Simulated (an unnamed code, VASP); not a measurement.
# Timings for AgCl: PBE, G₀W₀+BSE@PBEsol and more

The system is a crystal of composition AgCl. A run at the G₀W₀+BSE@PBEsol level (2 atoms, 4×4×4 k mesh) took 93 s in VASP, with 1 MPI rank on an AMD EPYC 9R45 (Zen 5).

Cell: 2 atoms, space group Pm-3m, edges of 3.434 Å, angles of 90°, 20.25 Å³ per atom. Single points, computed with VASP 6.6.1. Settings: no spin polarisation.

| Method | Basis | k mesh | Gap (eV) | Lowest direct exciton (eV) | Pressure (GPa) | Correlation energy (eV/atom) | Wall time | Hardware | Notes |
| --- | --- | --- | --- | --- | --- | --- | --- | --- | --- |
| PBE-D3(BJ) | PAW (Ag, Cl), 520 eV | 6×6×6 | 0.57 | – | −2.9 | – | 21 s | 1 MPI rank, Intel Xeon Platinum 8375C (Ice Lake) |  |
| r²SCAN | PAW (Ag, Cl), 520 eV | 6×6×6 | 1.17 | – | −1.9 | – | 74 s | 1 MPI rank, Intel Xeon Platinum 8375C (Ice Lake) |  |
| B3LYP | PAW (Ag, Cl), 400 eV | 2×2×2 | 2.28 | – | 8.3 | – | 30 s | 1 MPI rank, AMD EPYC 7R43 (Zen 3) |  |
| HSE06 | PAW (Ag, Cl), 520 eV | 4×4×4 | 1.99 | – | −0.4 | – | 3.0 min | 1 MPI rank, AMD EPYC 9R45 (Zen 5) |  |
| RPA@PBE | PAW (Ag_GW, Cl_GW), 350 eV | 3×3×3 | – | – | – | −12.442 | 82 s | 1 MPI rank, Intel Xeon 6975P-C (Granite Rapids) | response to 200 eV, extrapolated; PRECFOCK = Fast |
| G₀W₀@PBE | PAW (Ag_GW, Cl_GW), 300 eV | 4×4×4 | 1.62 | – | – | – | 3.3 min | 4 MPI ranks, Intel Xeon 6975P-C (Granite Rapids) | 192 bands; screening to 160 eV; low-scaling algorithm; PRECFOCK = Fast |
| QSGW@PBE | PAW (Ag_GW, Cl_GW), 300 eV | 4×4×4 | 2.72 | – | – | – | 6.0 min | 4 MPI ranks, Intel Xeon 6975P-C (Granite Rapids) | 192 bands; screening to 160 eV; 5 iterations; PRECFOCK = Fast |
| evGW@PBE | PAW (Ag_GW, Cl_GW), 500 eV | 5×5×5 | 2.63 | – | – | – | 56 min | 1 MPI rank, AMD EPYC 9R45 (Zen 5) | 394 bands; screening to 200 eV; 4 iterations; PRECFOCK = Fast |
| G₀W₀+BSE@PBEsol | PAW (Ag_GW, Cl_GW), 450 eV | 4×4×4 | 1.60 | 2.52 | – | – | 93 s | 1 MPI rank, AMD EPYC 9R45 (Zen 5) | 62 bands; screening to 100 eV; BSE over 4 filled and 4 empty bands; PRECFOCK = Fast in GW |

No ratio to PBE-D3(BJ) is drawn for the higher levels, because of different hardware or settings or possibly different loads on the hosts. From PBE-D3(BJ) to r²SCAN the gap goes from 0.57 to 1.17 eV. The 1.62 eV of G₀W₀@PBE is a quasiparticle gap; its starting point has 0.55 eV. The exciton of G₀W₀+BSE@PBEsol is to be compared with that run's direct quasiparticle gap of 2.91 eV. The times of r²SCAN, B3LYP and HSE06 include a first step with PBE, which took 16 s, 4.0 s and 3.7 s. Of the 93 s for G₀W₀+BSE@PBEsol, the GW step itself took 60 s and the BSE step took 12 s. A busy host probably lengthened the runs of G₀W₀@PBE and QSGW@PBE.

Starting cell: 2 atoms, space group Pm-3m, edges of 3.331 Å, angles of 90°, 18.48 Å³ per atom. Relaxation of cell and atoms, run with the unnamed code. Settings: plane waves to 500 eV with PAW; an 8×8×8 k mesh; no spin polarisation; r²SCAN+rVV10 on 2 threads of an AMD EPYC 7R13 (Zen 3). Result: relaxed volume 19.08 Å³/atom, gap 1.20 eV.

Starting cell: 2 atoms, space group Pm-3m, edges of 3.396 Å, angles of 90°, 19.58 Å³ per atom. Relaxation of cell and atoms, run with VASP 6.6.1. Settings: plane waves to 600 eV with PAW (Ag, Cl); a 4×4×4 k mesh; no spin polarisation. HSE06 took 18 min with 1 MPI rank on an Intel Xeon Platinum 8259CL (Cascade Lake). Result: relaxed volume 20.10 Å³/atom, gap 1.99 eV.

The time of HSE06 includes a first step with PBE, which took 7.4 s.

Each step of the G₀W₀+BSE@PBEsol run was launched with `mpirun -np 1 vasp_std > vasp.out`.

Each time is the wall time of a single run on a host shared with other jobs, which makes it rough. The unnamed code was a development build of December 2026. Gaps are read on the k mesh, which can miss the band edges. The 2×2×2 mesh is coarse, and a denser one would cost more. The results hold for the settings shown, and need not be converged.

Follow-up:

The output of one of the VASP runs behind these results (AgCl, GW on PBE, 4×4×4 mesh) holds a warning:

```
Automatic setting of frequency mesh for GW failed. Frequency mesh
properly not suitable for determining QP energies. Consider
increasing number of kpoints.
```

The frequency grid, with NOMEGA = 48 and OMEGAMAX left to VASP, is too coarse for a Kohn–Sham gap of 0.55 eV. The warning speaks of k-points, but it appears when OMEGAMAX/NOMEGA is more than about half the Kohn–Sham gap, and a denser frequency grid ends it on the same k mesh.

So the calculation was run again with these lines in the INCAR, and nothing else changed:

```
NOMEGA = 128
OMEGAMAX = 30
```

The warning no longer appears. A third run, with NOMEGA = 224, tests whether that is enough.

|  | first run | second run | third run |
| --- | --- | --- | --- |
| quasiparticle gap (eV) | 2.72 | 2.76 | 2.74 |
| least direct quasiparticle gap (eV) | 4.08 | 4.14 | 4.13 |

Here the coarse grid did little harm: the three values of the gap lie within 0.04 eV, and those of the direct gap within 0.06 eV. That could only be known by checking. The k mesh, the bands and the response cutoff are unchanged, so this says nothing about their convergence.

All runs used VASP 6.6.1, the later ones in a build with local bug fixes that don't change this comparison. The second took 61 min on one core of an Intel Xeon Platinum 8375C, on a shared host.

Command line of the unnamed-code run: `dft run input.yaml --threads 2 --pin off --max-ram 29491MiB --backend cpu --events-out ev --progress --plain --runs-dir out`
